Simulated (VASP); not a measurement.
# ZrS (Fm-3m) in VASP: a series of runs, part 2 of 2

VASP 6.6.1. Earlier steps stand in the parts before.

### 4 Vibrations by perturbation theory, PBEsol (16.92 Å³/atom)

This run uses another cell than the first one, of 16.92 Å³/atom.

The input, INCAR:

```
ALGO = Normal
EDIFF = 1E-8
ENCUT = 520
GGA = PS
IBRION = 8
ISIF = 2
ISMEAR = -1
LASPH = T
LCHARG = F
LREAL = F
LWAVE = F
NBANDS = 16
NELM = 100
NSW = 1
PREC = Accurate
SIGMA = 0.15
```

The input, KPOINTS:

```
k-points
0
Gamma
  14 14 14
```

The input, POSCAR:

```
ZrS
1.0
    0.0000000000      2.5672388810      2.5672388810
    2.5672388810      0.0000000000      2.5672388810
    2.5672388810      2.5672388810      0.0000000000
Zr S
1 1
Direct
    0.0000000000      0.0000000000      0.0000000000
    0.5000000000      0.5000000000      0.5000000000
```

Potentials or basis: VASP PAW PBE potentials, release 64 (Zr_sv, S).

Started as:

```console
$ cat potpaw_PBE.64/Zr_sv/POTCAR potpaw_PBE.64/S/POTCAR > POTCAR
$ mpirun -np 1 vasp_std > vasp.out
```

OUTCAR:

```text
EDIFF = 1E-8
   ENCUT = 520
   GGA = PS
   IBRION = 8
   ISIF = 2
   ISMEAR = -1
   LASPH = T
   LREAL = F
   NELM = 100
   NSW = 1
   PREC = Accurate

 ion  position               nearest neighbor table
   1  0.000  0.000  0.000-   2 2.57   2 2.57   2 2.57   2 2.57   2 2.57   2 2.57
   2  0.500  0.500  0.500-   1 2.57   1 2.57   1 2.57   1 2.57   1 2.57   1 2.57

  LATTYP: Found a face centered cubic cell.
 ALAT       =     5.1344777620

  Lattice vectors:

 A1 = (   0.0000000000,   2.5672388810,   2.5672388810)
 A2 = (   2.5672388810,   0.0000000000,   2.5672388810)
 A3 = (   2.5672388810,   2.5672388810,   0.0000000000)

Analysis of symmetry for initial positions (statically):
=====================================================================
 Subroutine PRICEL returns:
 Original cell was already a primitive cell.

 Routine SETGRP: Setting up the symmetry group for a
 face centered cubic supercell.

 Subroutine GETGRP returns: Found 48 space group operations
[... 682 lines left out ...]
 INTERNAL STRAIN TENSOR  FOR ION    2  DIRECTION 1   (eV/Angst):
 -----------------------------------------------------------------------------
     0.05233 -0.00000  0.00000
     0.00000 -0.02612 -0.00000
     0.00000 -0.00000 -0.02612

 INTERNAL STRAIN TENSOR FOR ION    2 for displacements in x,y,z  (eV/Angst):
          X           Y           Z          XY          YZ          ZX
  --------------------------------------------------------------------------------
  x     0.00000     0.00000     0.00000     0.00000     0.00000     0.00000
  y     0.00000     0.00000     0.00000     0.00000     0.00000     0.00000
  z     0.00000     0.00000     0.00000     0.00000     0.00000     0.00000

 SECOND DERIVATIVES (NOT SYMMETRIZED)
 ------------------------------------
               1X          1Y          1Z          2X          2Y          2Z
  1X    -6.755069    0.000000    0.000000    6.755069    0.000000    0.000000
  1Y     0.000000   -6.755069    0.000000    0.000000    6.755069    0.000000
  1Z     0.000000    0.000000   -6.755069    0.000000    0.000000    6.755069
  2X     6.750768    0.000000    0.000000   -6.750768    0.000000    0.000000
  2Y     0.000000    6.750768    0.000000    0.000000   -6.750768    0.000000
  2Z     0.000000    0.000000    6.750768    0.000000    0.000000   -6.750768

 Eigenvectors and eigenvalues of the dynamical matrix
 ----------------------------------------------------

   1 f  =    8.339697 THz    52.399862 2PiTHz  278.182351 cm-1    34.490200 meV
             X         Y         Z           dx          dy          dz
      0.000000  0.000000  0.000000     0.000000    0.510106    0.000000
      2.567239  2.567239  2.567239     0.000000   -0.860111    0.000000
[... 21 lines left out ...]
   6 f/i=    0.001165 THz     0.007322 2PiTHz    0.038870 cm-1     0.004819 meV
             X         Y         Z           dx          dy          dz
      0.000000  0.000000  0.000000     0.000000    0.000000    0.860111
      2.567239  2.567239  2.567239     0.000000    0.000000    0.510106

--------------------------------------------------------------------------------------------------------

 ELASTIC MODULI CONTR FROM IONIC RELAXATION (kBar)
 Direction    XX          YY          ZZ          XY          YZ          ZX
 --------------------------------------------------------------------------------
 XX           0.0000      0.0000      0.0000      0.0000      0.0000      0.0000
 YY           0.0000      0.0000      0.0000      0.0000      0.0000      0.0000
 ZZ           0.0000      0.0000      0.0000      0.0000      0.0000      0.0000
 XY           0.0000      0.0000      0.0000      0.0000      0.0000      0.0000
 YZ           0.0000      0.0000      0.0000      0.0000      0.0000      0.0000
 ZX           0.0000      0.0000      0.0000      0.0000      0.0000      0.0000
 --------------------------------------------------------------------------------
```

Wall time 7.6 min (1 thread of Intel Xeon Platinum 8375C at 2.90GHz (Ice Lake), shared host); peak memory 0.42 GiB.

What came out:

```yaml
Highest_phonon_frequency_at_Γ_LO-TO_splitting_left_out: 278 cm⁻¹
```

Phonon frequencies in cm⁻¹ (negative: imaginary):
```csv
q point,frequencies
"(0.000, 0.000, 0.000)",0 0 0 278 278 278
```

Caveat: the cell stands under pressure or tension, which shifts response properties; the PAW data sets were made with another functional, which shifts forces and pressure a little.

### 5 Vibrations by perturbation theory, PBEsol (17.61 Å³/atom)

This run uses another cell than the first one, of 17.61 Å³/atom.

The input, INCAR:

```
SYSTEM = ZrS
PREC     = Accurate       ! precision mode
ENCUT    = 520            ! plane-wave cutoff, eV
EDIFF    = 1E-8           ! SCF threshold, eV
ISMEAR   = -1             ! smearing method
SIGMA    = 0.15           ! smearing width, eV
LREAL    = .FALSE.        ! projectors in reciprocal space
LASPH    = .TRUE.         ! aspherical terms in the spheres
NELM     = 60             ! most SCF steps
ALGO     = Normal         ! electronic algorithm
ISIF     = 2              ! what is computed and relaxed
LWAVE    = .FALSE.        ! write WAVECAR
LCHARG   = .FALSE.        ! write CHGCAR
GGA      = PS             ! functional
NBANDS   = 16             ! bands
IBRION   = 8              ! ionic algorithm
NSW      = 1              ! ionic steps
```

The input, KPOINTS:

```
Automatic mesh
0
G
  14 14 14
  0 0 0
```

The input, POSCAR:

```
ZrS
1.0
    0.0000000000      2.6017025757      2.6017025757
    2.6017025757      0.0000000000      2.6017025757
    2.6017025757      2.6017025757      0.0000000000
Zr S
1 1
Direct
    0.0000000000      0.0000000000      0.0000000000
    0.5000000000      0.5000000000      0.5000000000
```

Potentials or basis: VASP PAW PBE potentials, release 64 (Zr_sv, S).

Started as:

```console
$ cat potpaw_PBE.64/Zr_sv/POTCAR potpaw_PBE.64/S/POTCAR > POTCAR
$ mpirun -np 1 vasp_std > vasp.out
```

OUTCAR:

```text
SYSTEM = ZrS
   PREC = Accurate
   ENCUT = 520
   EDIFF = 1E-8
   ISMEAR = -1
   LREAL = .FALSE.
   LASPH = .TRUE.
   NELM = 60
   ISIF = 2
   GGA = PS
   IBRION = 8
   NSW = 1

 ion  position               nearest neighbor table
   1  0.000  0.000  0.000-   2 2.60   2 2.60   2 2.60   2 2.60   2 2.60   2 2.60
   2  0.500  0.500  0.500-   1 2.60   1 2.60   1 2.60   1 2.60   1 2.60   1 2.60

  LATTYP: Found a face centered cubic cell.
 ALAT       =     5.2034051514

  Lattice vectors:

 A1 = (   0.0000000000,   2.6017025757,   2.6017025757)
 A2 = (   2.6017025757,   0.0000000000,   2.6017025757)
 A3 = (   2.6017025757,   2.6017025757,   0.0000000000)

Analysis of symmetry for initial positions (statically):
=====================================================================
 Subroutine PRICEL returns:
 Original cell was already a primitive cell.

 Routine SETGRP: Setting up the symmetry group for a
 face centered cubic supercell.

 Subroutine GETGRP returns: Found 48 space group operations
 (whereof 48 operations were pure point group operations)
 out of a pool of 48 trial point group operations.

The static configuration has the point symmetry O_h .

Analysis of symmetry for dynamics (positions and initial velocities):
=====================================================================
 Subroutine PRICEL returns:
 Original cell was already a primitive cell.

 Routine SETGRP: Setting up the symmetry group for a
 face centered cubic supercell.

 Subroutine GETGRP returns: Found 48 space group operations
 (whereof 48 operations were pure point group operations)
 out of a pool of 48 trial point group operations.

The dynamic configuration has the point symmetry O_h .

 Subroutine INISYM returns: Found 48 space group operations
 (whereof 48 operations are pure point group operations),
 and found     1 'primitive' translations

----------------------------------------------------------------------------------------

                                     Primitive cell

  volume of cell :      35.2211

  direct lattice vectors                    reciprocal lattice vectors
     0.000000000  2.601702576  2.601702576    -0.192181845  0.192181845  0.192181845
     2.601702576  0.000000000  2.601702576     0.192181845 -0.192181845  0.192181845
     2.601702576  2.601702576  0.000000000     0.192181845  0.192181845 -0.192181845

  length of vectors
     3.679363068  3.679363068  3.679363068     0.332868719  0.332868719  0.332868719

  position of ions in fractional coordinates (direct lattice)
     0.000000000  0.000000000  0.000000000
     0.500000000  0.500000000  0.500000000

  ion indices of the primitive-cell ions
   primitive index   ion index
                 1           1
                 2           2

----------------------------------------------------------------------------------------

 KPOINTS: Automatic mesh

[... 125 lines left out ...]
      1     -38.8795      2.00000
      2     -16.8783      2.00000
      3     -16.8783      2.00000
      4     -16.8783      2.00000
      5      -5.0035      2.00000
      6       7.4191      2.00000
[... 433 lines left out ...]
      3     -16.9218      2.00000
      4     -16.9154      2.00000
      5      -4.2313      2.00000
      6       4.3700      2.00000
[... 8 lines left out ...]
     15      19.2574      0.00000
     16      20.0460      0.00000

 [... further k-points ...]

------------------------ aborting loop because EDIFF is reached ----------------------------------------

  FORCE on cell =-STRESS in cart. coord.  units (eV):
  Direction    XX          YY          ZZ          XY          YZ          ZX
  --------------------------------------------------------------------------------------
  -------------------------------------------------------------------------------------
  Total       -0.5646807     -0.5646807     -0.5646807      0.0000000      0.0000000      0.0000000
  in kB      -25.6868354    -25.6868354    -25.6868354      0.0000000      0.0000000      0.0000000
  external PRESSURE =     -25.6868354 kB  Pullay stress =       0.0000000 kB

 VOLUME and BASIS-vectors are now :
 -----------------------------------------------------------------------------
  energy-cutoff  :      520.00
  volume of cell :       35.22
      direct lattice vectors                 reciprocal lattice vectors
     0.000000000  2.601702576  2.601702576    -0.192181845  0.192181845  0.192181845
     2.601702576  0.000000000  2.601702576     0.192181845 -0.192181845  0.192181845
     2.601702576  2.601702576  0.000000000     0.192181845  0.192181845 -0.192181845

 POSITION                                       TOTAL-FORCE (eV/Angst)
 -----------------------------------------------------------------------------------
      0.00000      0.00000      0.00000         0.000000      0.000000      0.000000
      2.60170      2.60170      2.60170         0.000000      0.000000     -0.000000
 -----------------------------------------------------------------------------------
    total drift:                                0.000000      0.000000      0.000000

  FREE ENERGIE OF THE ION-ELECTRON SYSTEM (eV)
  ---------------------------------------------------
  free  energy   TOTEN  =       -16.5533143528 eV

  energy  without entropy=      -16.4553117801  energy(sigma->0) =      -16.50431307

[... ionic steps 2 to 3 ...]

--------------------------------------- Ionic step        4  -------------------------------------------

------------------------ aborting loop because EDIFF is reached ----------------------------------------

[... ionic steps 5 to 6 ...]

--------------------------------------- Ionic step        7  -------------------------------------------

 Free energy of the ion-electron system (eV)
  ---------------------------------------------------
  ---------------------------------------------------
  free energy    TOTEN  =        -0.10598159 eV

  energy without entropy =       -0.10598159

------------------------ aborting loop because EDIFF is reached ----------------------------------------

 INTERNAL STRAIN TENSOR  FOR ION    2  DIRECTION 1   (eV/Angst):
 -----------------------------------------------------------------------------
     0.04537  0.00000 -0.00000
    -0.00000 -0.02226 -0.00000
    -0.00000 -0.00000 -0.02226

 INTERNAL STRAIN TENSOR FOR ION    2 for displacements in x,y,z  (eV/Angst):
          X           Y           Z          XY          YZ          ZX
  --------------------------------------------------------------------------------
  x     0.00000     0.00000     0.00000     0.00000     0.00000     0.00000
  y     0.00000     0.00000     0.00000     0.00000     0.00000     0.00000
  z     0.00000     0.00000     0.00000     0.00000     0.00000     0.00000

 SECOND DERIVATIVES (NOT SYMMETRIZED)
 ------------------------------------
               1X          1Y          1Z          2X          2Y          2Z
  1X    -5.367612    0.000000    0.000000    5.367612    0.000000    0.000000
  1Y     0.000000   -5.367612    0.000000    0.000000    5.367612    0.000000
  1Z     0.000000    0.000000   -5.367612    0.000000    0.000000    5.367612
  2X     5.373171    0.000000    0.000000   -5.373171    0.000000    0.000000
  2Y     0.000000    5.373171    0.000000    0.000000   -5.373171    0.000000
  2Z     0.000000    0.000000    5.373171    0.000000    0.000000   -5.373171

 Eigenvectors and eigenvalues of the dynamical matrix
 ----------------------------------------------------

   1 f  =    7.438658 THz    46.738469 2PiTHz  248.126937 cm-1    30.763806 meV
             X         Y         Z           dx          dy          dz
      0.000000  0.000000  0.000000     0.000000    0.509791    0.000000
      2.601703  2.601703  2.601703     0.000000   -0.860298    0.000000
[... 21 lines left out ...]
   6 f/i=    0.001689 THz     0.010611 2PiTHz    0.056330 cm-1     0.006984 meV
             X         Y         Z           dx          dy          dz
      0.000000  0.000000  0.000000     0.000000    0.000000    0.860298
      2.601703  2.601703  2.601703     0.000000    0.000000    0.509791

--------------------------------------------------------------------------------------------------------

 ELASTIC MODULI CONTR FROM IONIC RELAXATION (kBar)
 Direction    XX          YY          ZZ          XY          YZ          ZX
 --------------------------------------------------------------------------------
 XX           0.0000      0.0000      0.0000      0.0000      0.0000      0.0000
 YY           0.0000      0.0000      0.0000      0.0000      0.0000      0.0000
 ZZ           0.0000      0.0000      0.0000      0.0000      0.0000      0.0000
 XY           0.0000      0.0000      0.0000      0.0000      0.0000      0.0000
 YZ           0.0000      0.0000      0.0000      0.0000      0.0000      0.0000
 ZX           0.0000      0.0000      0.0000      0.0000      0.0000      0.0000
 --------------------------------------------------------------------------------
```

It took 8.4 min on 1 thread of Intel Xeon Platinum 8375C at 2.90GHz (Ice Lake), shared host; peak memory 0.4 GiB.

What came out:

```
Highest phonon frequency at Γ, LO-TO splitting left out : 248 cm⁻¹
```

Phonon frequencies in cm⁻¹ (negative: imaginary):
```csv
q point,frequencies
"(0.000, 0.000, 0.000)",0 0 0 248 248 248
```

Caveat: the cell stands under pressure or tension, which shifts response properties; the PAW data sets were made with another functional, which shifts forces and pressure a little.

### 6 Vibrations by perturbation theory, PBEsol

This run uses another cell than the first one, of 17.27 Å³/atom.

The input, INCAR:

```
  PREC = Accurate
  ENCUT = 520
  EDIFF = 1E-8
  ISMEAR = -1
  SIGMA = 0.15
  LREAL = F
  LASPH = T
  NELM = 100
  ALGO = Normal
  ISIF = 2
  LWAVE = F
  LCHARG = F
  GGA = PS
  IBRION = 8
  NSW = 1
```

The input, KPOINTS:

```
regular mesh
0
Gamma
  14 14 14
```

The input, POSCAR:

```
ZrS
1.0
    0.0000000000      2.5846103933      2.5846103933
    2.5846103933      0.0000000000      2.5846103933
    2.5846103933      2.5846103933      0.0000000000
Zr S
1 1
Direct
    0.0000000000      0.0000000000      0.0000000000
    0.5000000000      0.5000000000      0.5000000000
```

Potentials or basis: VASP PAW PBE potentials, release 64 (Zr_sv, S).

Started as:

```console
$ cat potpaw_PBE.64/Zr_sv/POTCAR potpaw_PBE.64/S/POTCAR > POTCAR
$ mpirun -np 1 vasp_std > vasp.out
```

OUTCAR:

```text
PREC = Accurate
   ENCUT = 520
   EDIFF = 1E-8
   ISMEAR = -1
   LREAL = F
   LASPH = T
   NELM = 100
   ISIF = 2
   GGA = PS
   IBRION = 8
   NSW = 1

 ion  position               nearest neighbor table
   1  0.000  0.000  0.000-   2 2.58   2 2.58   2 2.58   2 2.58   2 2.58   2 2.58
   2  0.500  0.500  0.500-   1 2.58   1 2.58   1 2.58   1 2.58   1 2.58   1 2.58

  LATTYP: Found a face centered cubic cell.
 ALAT       =     5.1692207866

  Lattice vectors:

 A1 = (   0.0000000000,   2.5846103933,   2.5846103933)
[... 638 lines left out ...]
  1X    -6.083670    0.000000    0.000000    6.083670    0.000000    0.000000
  1Y     0.000000   -6.083670    0.000000    0.000000    6.083670    0.000000
  1Z     0.000000    0.000000   -6.083670    0.000000    0.000000    6.083670
  2X     6.018049    0.000000    0.000000   -6.018049    0.000000    0.000000
  2Y     0.000000    6.018049    0.000000    0.000000   -6.018049    0.000000
  2Z     0.000000    0.000000    6.018049    0.000000    0.000000   -6.018049

 Eigenvectors and eigenvalues of the dynamical matrix
 ----------------------------------------------------

   1 f  =    7.884638 THz    49.540641 2PiTHz  263.003211 cm-1    32.608228 meV
             X         Y         Z           dx          dy          dz
      0.000000  0.000000  0.000000    -0.000000   -0.512036    0.000000
      2.584610  2.584610  2.584610     0.000000    0.858964    0.000000
[... 21 lines left out ...]
   6 f/i=    0.018804 THz     0.118150 2PiTHz    0.627240 cm-1     0.077768 meV
             X         Y         Z           dx          dy          dz
      0.000000  0.000000  0.000000     0.433602   -0.704604    0.230958
      2.584610  2.584610  2.584610     0.258474   -0.420021    0.137676

--------------------------------------------------------------------------------------------------------

 ELASTIC MODULI CONTR FROM IONIC RELAXATION (kBar)
 Direction    XX          YY          ZZ          XY          YZ          ZX
 --------------------------------------------------------------------------------
 XX           0.0000      0.0000      0.0000      0.0000      0.0000      0.0000
 YY           0.0000      0.0000      0.0000      0.0000      0.0000      0.0000
 ZZ           0.0000      0.0000      0.0000      0.0000      0.0000      0.0000
 XY           0.0000      0.0000      0.0000      0.0000      0.0000      0.0000
 YZ           0.0000      0.0000      0.0000      0.0000      0.0000      0.0000
 ZX           0.0000      0.0000      0.0000      0.0000      0.0000      0.0000
 --------------------------------------------------------------------------------
```

OSZICAR:

```text
N       E                     dE             d eps       ncg     rms          rms(c)
DAV:   1     0.131306017628E+03    0.13131E+03   -0.98669E+03  2712   0.136E+03
DAV:   2    -0.106819985420E+02   -0.14199E+03   -0.13743E+03  3219   0.332E+02
DAV:   3    -0.172153389729E+02   -0.65333E+01   -0.64435E+01  4249   0.642E+01
[... 55 lines left out ...]
RMM:  21    -0.105971515109E+00   -0.53921E-08   -0.23279E-07 11268   0.296E-05    0.347E-06
RMM:  22    -0.105971512536E+00    0.25727E-08   -0.18994E-07  8112   0.271E-05    0.216E-06
RMM:  23    -0.105971511793E+00    0.74322E-09   -0.14030E-07  7463   0.256E-05    0.145E-06
RMM:  24    -0.105971512229E+00   -0.43590E-09   -0.11202E-07  7075   0.246E-05    0.104E-06
RMM:  25    -0.105971516141E+00   -0.39127E-08   -0.81508E-08  8567   0.240E-05    0.449E-07
 Linear response finished
```

Wall time 14 min (1 thread of AMD EPYC 7R43 (Zen 3), shared host); peak memory 0.35 GiB.

What came out:

```yaml
Highest_phonon_frequency_at_Γ_LO-TO_splitting_left_out: 263 cm⁻¹
```

Phonon frequencies in cm⁻¹ (negative: imaginary):
```
              q point           frequencies
(0.000, 0.000, 0.000)  -1 -1 -1 263 263 263
```

Caveat: the PAW data sets were made with another functional, which shifts forces and pressure a little.

A second look at the settings:

The output of one of the VASP runs behind these results (ZrS, PBEsol, 14×14×14 mesh) holds a warning:

```
Your highest band is occupied at some k-points! Unless you are
performing a calculation for an insulator or semiconductor, without
unoccupied bands, you have included TOO FEW BANDS!! Please increase
the parameter NBANDS in file INCAR to ensure that the highest band
is unoccupied at all k-points. It is always recommended to include
a few unoccupied bands to accelerate the convergence of
molecular-dynamics runs (even for insulators or semiconductors),
since the presence of unoccupied bands improves wavefunction
prediction and helps to suppress 'band-crossings'.
```

With 13 bands the highest one wasn't always empty. A run without an empty band can't tell whether further states should be occupied, and if they should, its results are off.

So the calculation was run again with this line in the INCAR, and nothing else changed:

```
NBANDS = 19
```

The warning no longer appears.

|  | first run | second run |
| --- | --- | --- |
| lowest mode of the calculated cell (cm⁻¹) | -1 | 0 |
| highest mode of the calculated cell (cm⁻¹) | 263 | 263 |

A negative frequency stands for an imaginary one. Here the changes are small in absolute terms, which could only be known by checking.

Both runs used VASP 6.6.1, the later one in a build with local bug fixes. The second took 209 s on one core of an Intel Xeon 6975P-C, on a shared host.
